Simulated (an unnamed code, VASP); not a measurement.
# Cross-check of AlAg2 (Ag-Al-Ag stack, (100) layers) between VASP and the unnamed code, part 2 of 2

Wanted: the spread between two codes on one cell, functional and k mesh. Of the first pair: The structure shown is the start of the unnamed-code relaxation below; VASP solves that cell, so the two are compared at the walk's first step.

VASP 6.6.1 and the unnamed code.

So far. Step 4 (Differences): The forces differ by 2.1 meV/Å r.m.s., which is 0.8 % of the r.m.s. force of 0.270 eV/Å (both taken over all components). Where the cell holds vacuum, a pressure given here is an average over it and none of the material. Step 5 (unnamed code: relaxation, PBEsol): This is the run of step 2 again, met here at its other cell.

## Step 6: VASP: single point, PBEsol, relaxed cell, pair 2

Level of this step: PBEsol; plane waves and PAW (Ag, Al) (VASP).

The same cell, functional, mesh and smearing now go to VASP, with its own data sets.

Contents of INCAR:

```
SYSTEM = AlAg2
PREC = Accurate
ENCUT = 400
EDIFF = 1E-06
NELM = 120
ISMEAR = 0
SIGMA = 0.1
LREAL = .FALSE.
ALGO = Normal
GGA = PS
NBANDS = 18
LASPH = .TRUE.
LORBIT = 11
LWAVE = .FALSE.
LCHARG = .FALSE.
ISIF = 2
LDIPOL = .TRUE.
IDIPOL = 3
DIPOL = 0.5 0.5 0.236
LVHAR = .TRUE.
GGA_COMPAT = .FALSE.
NELMDL = -8
KPAR = 2
```

Contents of POSCAR:

```
AlAg2
1.0
    2.8272310405      0.0000000000      0.0000000000
    0.0000000000      2.8272310405      0.0000000000
    0.0000000000      0.0000000000     31.9000003000
Ag Al
2 1
Direct
    0.0000000000      0.0000000000      0.1782400633
    0.0000000000      0.0000000000      0.2935467662
    0.5000000000      0.5000000000      0.2358934147
```

Contents of KPOINTS:

```
Automatic mesh
0
Gamma
8 8 1
0 0 0
```

The projector-augmented-wave data sets are Ag and Al (PBE family, release 64).

Run with:

```sh
> mpirun -np 2 vasp_std
```

Numbers of over 12 decimals in the logs are rounded to 6 here.

The log of the run:

```text
[banner, memory and clock lines left out]
running    2 mpi-ranks, on    1 nodes
[...]
[... a notice as in an earlier step ...]

 LDA part: xc-table for (Slater+PW92), standard interpolation
 POSCAR, INCAR and KPOINTS ok, starting setup
[...]
entering main loop
       N       E                     dE             d eps       ncg     rms          rms(c)
DAV:   1     0.141468342577E+03    0.14147E+03   -0.78661E+03   542   0.823E+02
DAV:   2    -0.653607904113E+01   -0.14800E+03   -0.14124E+03   772   0.194E+02
DAV:   3    -0.114077685072E+02   -0.48717E+01   -0.48356E+01   578   0.437E+01
DAV:   4    -0.114788885257E+02   -0.71120E-01   -0.71089E-01   878   0.537E+00
[...]
DAV:  21    -0.991510993904E+01   -0.43829E-05   -0.49638E-08   422   0.874E-04    0.326E-04
DAV:  22    -0.991511239148E+01   -0.24524E-05   -0.43152E-08   372   0.501E-04    0.203E-04
DAV:  23    -0.991511267213E+01   -0.28066E-06   -0.14058E-09   400   0.171E-04
   1 F= -.99151127E+01 E0= -.99112721E+01  d E =-.768110E-02
```

Hardware: 2 MPI ranks of Intel Xeon 6975P-C (Granite Rapids), shared host.

OUTCAR, selected parts (step 6):

```text
  Total       -0.0948882     -0.0948882     -0.0835778      0.0000000      0.0000000     -0.0000000
  in kB       -0.5962238     -0.5962238     -0.5251560      0.0000000      0.0000000     -0.0000000
  external PRESSURE =      -0.5725345 kB  Pullay stress =       0.0000000 kB

 POSITION                                       TOTAL-FORCE (eV/Angst)
 -----------------------------------------------------------------------------------
      0.00000      0.00000      5.68586         0.000000      0.000000     -0.003083
      0.00000      0.00000      9.36414        -0.000000     -0.000000      0.003083
      1.41362      1.41362      7.52500        -0.000000      0.000000     -0.000000
 -----------------------------------------------------------------------------------
    total drift:                                0.000000      0.000000      0.000078

  FREE ENERGIE OF THE ION-ELECTRON SYSTEM (eV)
  ---------------------------------------------------
  free  energy   TOTEN  =        -9.9151126721 eV

  energy  without entropy=       -9.9074315709  energy(sigma->0) =       -9.91127212

[... 1 part as in an earlier step ...]

[... 2 further parts left out ...]
[key lines of the parts left out:]
E-fermi :  -1.9821
```

The run ends at a pressure of -0.06 GPa, with forces up to 0.0031 eV/Å.

## Step 7: Comparison

What differs besides the data sets and the points named for the pairs above, as far as they apply: the data sets hold 41 valence electrons in the unnamed code (on its PAW soft_1 files) and 25 in VASP. Total energies have different zeros and are not compared.

The largest component of a force difference here is 3 meV/Å. Where the cell holds vacuum, a pressure given here is an average over it and none of the material.

## Step 8: unnamed code: zone-centre phonons, PBEsol

Second derivatives magnify differences that forces hide, and they need a tight electronic threshold.

The cell is taken from a series of runs on this material, whose earlier steps may have relaxed, scaled, displaced or heated it; both programs get it as it stands.

Contents of input.yaml:

```yaml
crystal:
  lattice:
    - [2.8541696863, 0.0, 0.0]
    - [0.0, 2.8541696863, 0.0]
    - [0.0, 0.0, 31.9000003]
  atoms:
    - { symbol: Ag, position: [0.0, 0.0, 0.1796330384] }
    - { symbol: Al, position: [0.5, 0.5, 0.2358934147] }
    - { symbol: Ag, position: [0.0, 0.0, 0.292153791] }
  periodic: [true, true, false]
kpoints:
  mp_grid: { grid: [6, 6, 1] }
hamiltonian:
  xc: pbesol
  pseudopotentials: { kind: paw, paw: { folder: soft_1 }, xc_functional: pbe }
scf:
  occupations: { method: methfessel_paxton, width: 0.2 }
output:
  eigenvalues: true
phonons:
  method: dfpt
  qmesh: [2, 2, 1]
  temperatures: { t_max: 1000, t_step: 50 }
  qpath:
    path: [[0.0, 0.0, 0.0], [0.0, 0.5, 0.0], [0.5, 0.5, 0.0], [0.0, 0.0, 0.0]]
    npoints: 10
```

Run with:

```sh
> dft run input.yaml --threads 4 --pin off --max-ram 12288MiB --backend cpu --events-out ev --progress --plain --runs-dir out
```

The log of the run:

```text
[...]
largest difference from the sums on the solved wave vectors: F 1.31e-1 eV, S 1.82e-4 and C_V 5.06e-5 eV/K
  zero-point energy: 0.081066 eV/cell   skipped modes (ω ≤ 0): 16, of them read as no rigid motion or as one in doubt: 13 (1.570e-1 modes/cell left out, lowest -22.15 cm⁻¹)   left out of the sums: 1.81e-2 of the cell's modes: C_V's classical limit lies that fraction below 3 k_B per atom; for a crystal, a wire or a layer, F and S can be off by more, and a phonons.interpolated_qmesh denser along its periods is the remedy for the sampling
[key lines of the parts left out:]
SCF converged after 11 iterations
Free energy (F): -15568.340292 eV
Fermi energy:    -4.740701 eV
```

It took 63 s on 4 threads of Arm Neoverse V1, shared host; peak memory 0.81 GiB.

## Step 9: VASP: zone-centre phonons, PBEsol

The same cell, functional, mesh and smearing now go to VASP, with its own data sets.

Changes to INCAR since step 6:

```diff
@@ -2,7 +2,7 @@
 PREC = Accurate
-ENCUT = 400
-EDIFF = 1E-06
+ENCUT = 500
+EDIFF = 1E-08
 NELM = 120
-ISMEAR = 0
-SIGMA = 0.1
+ISMEAR = 1
+SIGMA = 0.2
 LREAL = .FALSE.
@@ -20,2 +20,3 @@
 LVHAR = .TRUE.
+IBRION = 8
 GGA_COMPAT = .FALSE.
```

Contents of POSCAR:

```
AlAg2
1.0
    2.8541696863      0.0000000000      0.0000000000
    0.0000000000      2.8541696863      0.0000000000
    0.0000000000      0.0000000000     31.9000003000
Ag Al
2 1
Direct
    0.0000000000      0.0000000000      0.1796330384
    0.0000000000      0.0000000000      0.2921537910
    0.5000000000      0.5000000000      0.2358934147
```

Contents of KPOINTS:

```
Automatic mesh
0
Gamma
6 6 1
0 0 0
```

Run with:

```sh
> mpirun -np 2 vasp_std
```

The log of the run:

```text
[... set-up lines as in an earlier step ...]
 entering main loop
       N       E                     dE             d eps       ncg     rms          rms(c)
DAV:   1     0.151429906961E+03    0.15143E+03   -0.87760E+03   360   0.983E+02
DAV:   2    -0.626124253760E+01   -0.15769E+03   -0.15025E+03   506   0.204E+02
DAV:   3    -0.114144186765E+02   -0.51532E+01   -0.51268E+01   410   0.459E+01
DAV:   4    -0.114743409297E+02   -0.59922E-01   -0.59893E-01   540   0.509E+00
[...]
DAV:  26    -0.989799433071E+01   -0.26754E-07    0.60163E-11   274   0.297E-05    0.226E-05
DAV:  27    -0.989799434769E+01   -0.16980E-07    0.32874E-11   256   0.324E-05    0.375E-06
DAV:  28    -0.989799435126E+01   -0.35711E-08    0.84605E-11   272   0.140E-05
   1 F= -.98979944E+01 E0= -.98982167E+01  d E =0.666897E-03
 Linear response reoptimize wavefunctions to high precision
DAV:   1    -0.989799435373E+01   -0.24711E-08    0.10072E-10   248   0.136E-05
DAV:   2    -0.989799435368E+01    0.45475E-10    0.12072E-10   270   0.598E-06
 Linear response DOF=           4
 Linear response progress:
[...]
RMM:   8    -0.413238441177E-02   -0.67180E-07   -0.17518E-10   947   0.775E-05    0.220E-05
RMM:   9    -0.413243209603E-02   -0.47684E-07   -0.52297E-10   953   0.325E-05    0.882E-06
RMM:  10    -0.413242764911E-02    0.44469E-08   -0.45082E-11   946   0.150E-05    0.105E-06
 first order change of Fermi-energy  -0.51058E-03
 force on displaced ion       3 direction 1 :  -3.474   0.000   0.000
 Linear response progress:
  Degree of freedom:   4/  4
       N       E                     dE             d eps       ncg     rms          rms(c)
RMM:   1    -0.320885677205E-01   -0.32089E-01   -0.67012E-02   952   0.110E+00
RMM:   2    -0.191037030097E-01    0.12985E-01    0.48618E-03   562   0.365E-01    0.169E-01
RMM:   3    -0.192709678154E-01   -0.16726E-03   -0.13713E-02   655   0.487E-01    0.241E-01
RMM:   4    -0.164203068318E-01    0.28507E-02   -0.23468E-03   592   0.203E-01    0.772E-02
[...]
RMM:  17    -0.163366824211E-01    0.12317E-06   -0.98577E-08   636   0.200E-05    0.329E-06
RMM:  18    -0.163366083050E-01    0.74116E-07   -0.75491E-08   628   0.166E-05    0.188E-06
RMM:  19    -0.163365998596E-01    0.84454E-08   -0.52292E-08   511   0.424E-06    0.368E-07
 first order change of Fermi-energy   0.24620E-01
 force on displaced ion       3 direction 3 :  -0.000   0.000  -2.565
 Linear response finished
```

Hardware: 2 MPI ranks of Intel Xeon 6975P-C (Granite Rapids), shared host.

From OUTCAR (step 9):

```text
  Total       -0.4756708     -0.4756708      0.0838745      0.0000000     -0.0000000      0.0000000
  in kB       -2.9326944     -2.9326944      0.5171189      0.0000000     -0.0000000      0.0000000
  external PRESSURE =      -1.7827566 kB  Pullay stress =       0.0000000 kB

 POSITION                                       TOTAL-FORCE (eV/Angst)
 -----------------------------------------------------------------------------------
      0.00000      0.00000      5.73029         0.000000      0.000000     -0.026441
      0.00000      0.00000      9.31971         0.000000      0.000000      0.026441
      1.42708      1.42708      7.52500         0.000000      0.000000     -0.000000
 -----------------------------------------------------------------------------------
    total drift:                                0.000000      0.000000      0.000064

[... 2 further parts left out ...]
```

Energies printed during the response cycles are not total energies of the cell.

## Step 10: Side by side

What differs besides the data sets and the points named for the pairs above, as far as they apply: VASP's run holds the zone centre alone; the data sets hold 41 valence electrons in the unnamed code (on its PAW soft_1 files) and 25 in VASP; the cutoff is 420 eV in the unnamed code and 500 eV in VASP. Total energies have different zeros and are not compared.

The two programs side by side:

```tsv
quantity	unnamed code	VASP	difference
frequency 1 of the sorted lists (cm⁻¹)	0.0	-182.9	+182.9
```

That frequency is where the two lists differ most. Here are all the zone-centre modes by rising frequency (cm⁻¹; imaginary ones negative). Three are rigid translations and should lie at zero:

```tsv
program	modes
unnamed code	0.0, 0.0, 0.0, 65.2, 65.2, 98.3, 197.9, 197.9, 273.0
VASP	-182.9, -0.2, -0.2, 64.5, 64.5, 97.3, 198.4, 198.4, 323.0
```

Not compared: the zone-centre modes one by one (VASP has an acoustic mode far from zero). Where the cell holds vacuum, a pressure given here is an average over it and none of the material.

## Step 11: What came out

```json
{"r.m.s. force difference (single point, PBEsol, start cell, pair 1)": "0.77 % of the r.m.s. force", "r.m.s. force difference (single point, PBEsol, relaxed cell, pair 2)": "1.5 meV/Å", "difference in frequency 1 of the sorted lists (zone-centre phonons, PBEsol)": "183 cm⁻¹"}
```

The r.m.s. force difference is 0.77 % of the r.m.s. force (single point, PBEsol, start cell, pair 1), within the 3 % picked in this series as the mark of a large difference. The data sets hold unlike numbers of valence electrons (41 in the unnamed code and 25 in VASP), so part of the differences may come from the potentials. What causes the difference of the zone-centre phonons, PBEsol pair stays open here. 5 further pairs of this series are not shown here. How closely two codes agree says nothing of how well the functional describes the real material.

## A fault in the set-up: the dipole correction in a response run

The input of VASP's phonon run in step 9 combines linear response (IBRION = 8) with the dipole correction (LDIPOL). VASP doesn't warn of that, but in this version the combination can spoil the modes that move atoms along the normal. The modes show it: a free slab can be moved in any direction at no cost, so three of them must be zero, yet only two lie within 10 cm⁻¹ of zero.

The rerun leaves the dipole correction out. Changes to INCAR:

```diff
-LDIPOL = .TRUE.
-IDIPOL = 3
-DIPOL = 0.5 0.5 0.236
-LVHAR = .TRUE.
```

The runs side by side:

| run | LDIPOL |
| --- | --- |
| first run | on |
| rerun | off |
| finite displacements | on |

The modes in cm⁻¹, with imaginary ones negative and each column sorted, so that a row need not be the same vibration throughout:

| no. | first run | rerun | finite displacements | unnamed code, unchanged |
| --- | --- | --- | --- | --- |
| 1 | -182.9 | -0.2 | -0.1 | 0.0 |
| 2 | -0.2 | -0.2 | -0.1 | 0.0 |
| 3 | -0.2 | 0.0 | 0.0 | 0.0 |
| 4 | 64.5 | 64.5 | 64.9 | 65.2 |
| 5 | 64.5 | 64.5 | 64.9 | 65.2 |
| 6 | 97.3 | 97.8 | 97.8 | 98.3 |
| 7 | 198.4 | 198.4 | 198.4 | 197.9 |
| 8 | 198.4 | 198.4 | 198.4 | 197.9 |
| 9 | 323.0 | 272.4 | 273.0 | 273.0 |

Finite displacements (IBRION = 6) are an independent check, and do work with the dipole correction. Row by row, the rerun and that check differ by at most 0.7 cm⁻¹. The first run was on 2 MPI ranks of Intel Xeon 6975P-C (Granite Rapids), shared host. The new runs used another build of VASP 6.6.1, on 2 MPI ranks of AMD EPYC (Zen 4) in a virtual machine, shared host.

Row by row, the first run and the rerun differ most at no. 1 (-182.9 against -0.2 cm⁻¹) and no. 9 (323.0 against 272.4 cm⁻¹). Row by row, the rerun and the unnamed code differ by at most 0.7 cm⁻¹. These values supersede the first ones. Other numbers and conclusions above still rest on the first settings, and may be off too.

[Lines on the potential files, build, host, timing and source positions are cut from VASP's logs without a mark.]

[Logs are printed without paths, hosts, clocks, repeated set-up lines and the standing remarks that a program may print on its own settings, such as how far it seeks lower states.]

[Hosts, paths, dates, database ids (printed as entryN), source tags and the programs' standing remarks are cut or masked in the printed files.]

[VASP runs that did not converge can be left out without a line of their own.]
